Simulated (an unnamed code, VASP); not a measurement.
# Cross-check of BN (Qingsongite) between VASP and the unnamed code, part 2 of 2

One calculation is typed for both programs; each brings its own data sets. How far apart do they land? The cell is taken from a series of runs on this material, whose earlier steps may have relaxed, scaled, displaced or heated it; both programs get it as it stands.

VASP 6.6.1 and the unnamed code.

So far: The structure; VASP: G0W0 gap, PBE.

## 3. The unnamed code: G0W0 gap, PBE

Level of this step: the unnamed code beside VASP: G0W0 on Kohn-Sham DFT, plane waves, PBE (unnamed code).

The unnamed code runs on its PAW soft_1 files.

The same cell, functional and mesh now go to the unnamed code, which takes its cutoff from its data sets.

Contents of input.yaml:

```yaml
crystal:
  lattice:
    - [0.0, 1.8029996702, 1.8029996702]
    - [1.8029996702, 0.0, 1.8029996702]
    - [1.8029996702, 1.8029996702, 0.0]
  atoms:
    - { symbol: B, position: [0.0, 0.0, 0.0] }
    - { symbol: "N", position: [0.25, 0.25, 0.25] }
kpoints:
  mp_grid: { grid: [8, 8, 8] }
hamiltonian:
  xc: pbe
  pseudopotentials: { kind: paw, paw: { folder: soft_1 } }
scf:
  occupations: { method: fixed }
gw:
  n_empty_bands: 34
  ecut_chi: 120
  qp_bands: [v2, c2]
  qp_kpoints: band_edges
  screening: { model: contour_deformation }
```

On the command line:

```bash
dft run input.yaml --threads 3 --pin off --max-ram 92160MiB --backend cuda --events-out ev --progress --plain --runs-dir out --devices 1 --max-vram 13GiB
```

Numbers of over 12 decimals in the logs are rounded to 6 here.

The program printed:

```text
GPUs: using 1 of 1 available (devices: 1).
Engine: dft, x86_64-unknown-linux-gnu
Pseudopotentials: kind: paw
Pseudopotential: B, paw, valence charge 3, recommended cutoff 420 eV (normal), soft_1/B.paw
Pseudopotential: N, paw, valence charge 5, recommended cutoff 420 eV (normal), soft_1/N.paw
Functional definition: PBE
  parameter kappa = 0.804
  parameter beta = 0.066725
  exchange = pbe_x(kappa = kappa, mu = beta*pi^2/3)
  correlation = pbe_c(beta = beta)
device memory: the entry about to start is reckoned to put 0.4 GiB on a device that reports 34.9 GiB free (of which the cap on the GPU budget leaves the run 13.0 GiB)
GPU FFT provider: cuFFT
GPU libraries: cuBLAS 13.8.2, cuFFT 12.4.0, cuSOLVER 12.3.4
Crystal: 2 atoms, lattice volume = 11.722 Å³
Basis set: ecut = 420 eV, 259 PW (Γ)
Bands: 8, of which v1, the nominal top of the filled ones, is band 4 counted from 1 (3 counted from 0)
Symmetry: 24 space group operations
Space group: F-43m (ITA 216), of the structure as read, at distance tolerance 2.3e-5 Å
k-points: 29 of 512 (time reversal used)
Non-local potential: B, projectors of the file, l = 0: 2, l = 1: 2, l = 2: 1
Non-local potential: N, projectors of the file, l = 0: 2, l = 1: 2, l = 2: 1
PAW form: soft (Blöchl's): semilocal exchange-correlation on the pseudo side does not see the compensation charge
PAW one-centre angular grid: B, 110 points (default); XC on 64 Gauss nodes
PAW one-centre angular grid: N, 110 points (default); XC on 64 Gauss nodes
Initial density: superposition of atomic densities (chi_scale 0.1, normalization cell, long waves kept (reshape's long-wave potential 0.00 eV rms))
Initial wavefunctions: pseudopotential atomic-orbital guess
GPU buffer pool allocated for 5832 grid points (all kernels)
GPU transforms: local potential and band sums: pruned to the plane-wave sphere, on 18×18×18
Functional: x = pbe(κ = 0.804, μ = 0.219515), c = pbe(β = 0.066725)
SCF iter   1: F=—  HF=-542.940696 eV  |F-HF|=—  |Δ(HF+E_count)|=         —  Δρ=1.47e-1  dr2=2.05e0  ethr=3.10e-3  ⟨swp⟩=4.0  Hψ=1375  notcnv=0  defer=46
preconditioner: auto → none  [insulator: Δε(μ)=5.755 eV  Ē_g=20.436 eV  n_scr=0 (ndim 8)  ℏωp=30.7 eV  f_vac=0.000  ε∞_Penn≈3.3]
SCF iter   2: F=—  HF=-542.331567 eV  |F-HF|=—  |Δ(HF+E_count)|=   6.09e-1  Δρ=6.44e-2  dr2=2.65e-1  ethr=3.10e-3  ⟨swp⟩=2.0  Hψ=679  notcnv=0  defer=9
SCF iter   3: F=—  HF=-542.279826 eV  |F-HF|=—  |Δ(HF+E_count)|=   5.17e-2  Δρ=2.32e-2  dr2=3.78e-2  ethr=3.10e-3  ⟨swp⟩=3.0  Hψ=383  notcnv=0  defer=47
SCF iter   4: F=—  HF=-542.276516 eV  |F-HF|=—  |Δ(HF+E_count)|=   3.31e-3  Δρ=3.01e-3  dr2=3.73e-4  ethr=4.72e-4  ⟨swp⟩=3.0  Hψ=413  notcnv=0  defer=51
SCF iter   5: F=—  HF=-542.276658 eV  |F-HF|=—  |Δ(HF+E_count)|=   1.42e-4  Δρ=2.79e-4  dr2=4.41e-6  ethr=4.66e-6  ⟨swp⟩=3.0  Hψ=382  notcnv=0  defer=52
SCF iter   6: F=-542.276658 eV  HF=-542.276658 eV  |F-HF|=1.94e-8  |Δ(HF+E_count)|=   3.55e-7  Δρ=1.93e-5  dr2=1.03e-8  ethr=1.25e-9  ⟨swp⟩=3.2  Hψ=1217  notcnv=0
SCF 1 converged in 6 iterations: F = -542.276658 eV  dr2 = 1.03e-8
  greatest PAW one-centre occupation: 0.790 electrons in one spin orbital (limit 2), on the N atom at site 1 (counted from 0), in its partial waves of l = 0
device memory: the entry about to start is reckoned to put 0.4 GiB on a device that reports 35.3 GiB free (of which the cap on the GPU budget leaves the run 13.0 GiB)
NSCF: frozen V_eff on 29 k-points, pencils in batches of 32, up to order 32
the band table was solved once the SCF had ended and its energy, with any forces and stress, was formed, with the checks that follow a solve (1689 applications of the Hamiltonian). They found nothing against the state; the energy, forces and stress were not computed again (output.eigenvalues in the input reference)
device memory: the entry about to start is reckoned to put 0.5 GiB on a device that reports 42.2 GiB free (of which the cap on the GPU budget leaves the run 13.0 GiB)
NSCF: frozen V_eff on 29 k-points, pencils in batches of 32, up to order 172
G₀W₀ screening: q 1/29
[... further progress lines ...]
SCF converged after 6 iterations
Free energy (F): -542.276658 eV
Harris-Foulkes:  -542.276658 eV  (|F-HF|=1.94e-8)
Internal energy: -542.276658 eV  (E = F + TS)
E sigma→0 (E₀):  -542.276658 eV
Fermi energy:    11.290214 eV
--- Per-component energies (eV) ---
  E_band       = 27.024516
  E_kinetic    = 184.085797
  E_local      = -158.076213  (includes V_loc(G=0)·N_el)
  E_nonlocal   = 42.206917
  E_hartree    = 48.834147
  E_xc         = -93.334705
  E_vxc        = -115.430256  (∫ρ·V_xc dr)
  E_paw        = -206.714370  (= ΣΔE_a)
  E_vpaw       = -23.430581  (= ΣTr[D̂ρ^β])
  E_aug_tail   = 0.000954  (compensation charges beyond the density's cutoff)
  E_ewald      = -359.279186
  E_smearing   = -0.000000  (= −TS)
  E_closure    = 0.000000  (closes the sum)
  Σ components = -542.276658   (vs F -542.276658, Δ=0.00e0)
--- Band table (eV; the first three rows and the last of 29) ---
  k-point 0: bands = ["-9.0277", "11.2902", "11.2902", "11.2902", "20.1513", "20.1513", "20.1513", "21.7334"]
  k-point 1: bands = ["-8.6461", "9.4057", "10.9074", "10.9074", "20.5332", "20.7260", "20.7260", "22.9144"]
  k-point 2: bands = ["-7.5382", "5.7836", "10.1534", "10.1534", "21.0063", "21.6806", "21.6806", "24.9528"]
  k-point 28: bands = ["-3.0798", "3.6718", "4.2712", "4.7349", "20.9270", "24.6735", "25.8406", "26.0647"]
--- G₀W₀: contour deformation, 6 samples at zero and on the imaginary axis and 2 off it, 512 q-points, 34 empty bands' worth ---
  eigenvalues of the whole cell's RPA ε∞ on this k-mesh (on a slab, of 1 + 4πα/V) = 4.4635, 4.4635, 4.4635; static W/v taken at q = 0 is 0.224040
  bands read: the sum over 38 bands ends inside a degenerate multiplet in 2 slots, whose members it reads at an even weight; the widest, k=3: bands 38 to 39 (counted from 1) at 1/2 each
  gw.qp_kpoints: band_edges: 11 of 29 stored k-points solved, in 1 pass; an edge of the gap read off the rows below is read off those points alone
    valence top: of the k-points left out ik 10 came nearest to being solved in a further pass, in band 4 (counted from 1, as in the quasiparticle table): it holds the edge there only if its correction is more favourable than any solved in that band by at least 1.200 eV; those differ by 0.501 eV
    conduction bottom: of the k-points left out ik 18 came nearest to being solved in a further pass, in band 5 (counted from 1, as in the quasiparticle table): it holds the edge there only if its correction is more favourable than any solved in that band by at least 1.140 eV; those differ by 0.703 eV
    ik  band        ε_KS         Σx   Σc(E_QP)       V_xc       Z   E_QP_lin       E_QP  E_QP is
     0     3     11.2902   -22.8890     2.9335   -19.3157  0.8283    10.6489    10.6505  root
     0     4     11.2902   -22.8890     2.9335   -19.3157  0.8283    10.6489    10.6505  root
     0     5     20.1513    -7.9779    -5.3034   -14.7069  0.8399    21.5865    21.5769  root
     0     6     20.1513    -7.9779    -5.3034   -14.7069  0.8399    21.5865    21.5769  root
     1     3     10.9074   -22.7228     2.9896   -19.0502  0.8276    10.2224    10.2243  root
     1     4     10.9074   -22.7228     2.9896   -19.0502  0.8276    10.2224    10.2243  root
     1     5     20.5332    -8.8021    -5.3272   -15.4801  0.8370    21.8930    21.8840  root
     1     6     20.7260    -8.0825    -5.4313   -14.9887  0.8368    22.2117    22.2009  root
     2     3     10.1534   -22.5823     3.1519   -18.6615  0.8256     9.3820     9.3846  root
     2     4     10.1534   -22.5823     3.1519   -18.6615  0.8256     9.3820     9.3846  root
     2     5     21.0063    -9.4985    -5.4050   -16.1862  0.8342    22.2975    22.2891  root
     2     6     21.6806    -8.0301    -5.6519   -15.2091  0.8324    23.2204    23.2076  root
     3     3      9.5525   -22.5893     3.3111   -18.4419  0.8236     8.7131     8.7163  root
     3     4      9.5525   -22.5893     3.3111   -18.4419  0.8236     8.7131     8.7163  root
     3     5     21.3810    -9.9409    -5.4511   -16.6356  0.8326    22.6326    22.6246  root
     3     6     22.0444    -7.7761    -5.6774   -14.9431  0.8331    23.5464    23.5339  root
     4     3      9.3343   -22.6110     3.3732   -18.3775  0.8229     8.4705     8.4740  root
     4     4      9.3343   -22.6110     3.3732   -18.3775  0.8229     8.4705     8.4740  root
     4     5     21.5207   -10.1059    -5.4642   -16.7999  0.8321    22.7584    22.7505  root
     4     6     22.0475    -7.6567    -5.6411   -14.7550  0.8345    23.5165    23.5047  root
     5     3     10.1700   -22.3864     3.0912   -18.5306  0.8262     9.4029     9.4054  root
     5     4     10.1700   -22.3864     3.0912   -18.5306  0.8262     9.4029     9.4054  root
     5     5     19.4790    -8.1270    -5.1609   -14.5687  0.8423    20.7672    20.7599  root
     5     6     21.6952    -8.4037    -5.6019   -15.5656  0.8317    23.2684    23.2552  root
[...]
20     3      6.3484   -22.2830     4.0238   -17.1183  0.8112     5.1993     5.2076  root
    20     4      6.3484   -22.2830     4.0238   -17.1183  0.8112     5.1993     5.2076  root
    20     5     15.7646    -8.0740    -4.4522   -13.3182  0.8542    16.5588    16.5566  root
    20     6     20.5693    -7.9426    -5.0357   -13.9434  0.8490    21.5384    21.5343  root
    23     3      6.4370   -22.6889     4.1008   -17.4019  0.8101     5.2417     5.2508  root
    23     4      7.8132   -22.0966     3.6198   -17.4607  0.8185     6.7916     6.7971  root
    23     5     20.9169    -8.0140    -5.2604   -14.5075  0.8388    22.1576    22.1500  root
    23     6     22.5360    -8.4744    -5.7971   -15.6376  0.8291    23.9132    23.9020  root
```

Elapsed: 18 s, on 1 × NVIDIA H100 80GB HBM3 (shared by up to 6 runs) with 3 threads of AMD EPYC 7R13 (Zen 3), shared host; peak memory 0.96 GiB.

## 4. Comparison

Known differences besides the potentials themselves: fixed occupations in the unnamed code, narrow Gaussian smearing in VASP; the cutoff is 420 eV in the unnamed code and 450 eV in VASP; VASP leaves aspherical gradient terms in its spheres out (LASPH is not set), the unnamed code keeps them; the unnamed code integrates over frequency by contour deformation, VASP on a grid of NOMEGA points; the unnamed code's G0W0 levels solve the quasiparticle equation, VASP's are linearised. Total energies have different zeros and are not compared.

The two programs side by side:

| quantity | unnamed code | VASP | difference |
| --- | --- | --- | --- |
| G0W0 gap on the mesh (eV) | 5.91 | 5.84 | +0.06 |
| Kohn-Sham gap under it (eV) | 4.47 | 4.47 | +0.01 |

## 5. Summary of results

```json
{
  "difference in G0W0 gap on the mesh (G0W0 gap, PBE)": "0.061 eV"
}
```

The difference in G0W0 gap on the mesh is 0.061 eV (G0W0 gap, PBE). Such differences can come from data sets, numerical settings and the points named under the comparisons, not from the functional's error against experiment.

[Lines on the potential files, build, host, timing and source positions are cut from VASP's logs without a mark.]

[Logs are printed without paths, hosts, clocks, repeated set-up lines and the standing remarks that a program may print on its own settings, such as how far it seeks lower states.]

[Hosts, paths, dates, database ids (printed as entryN), source tags and the programs' standing remarks are cut or masked in the printed files.]
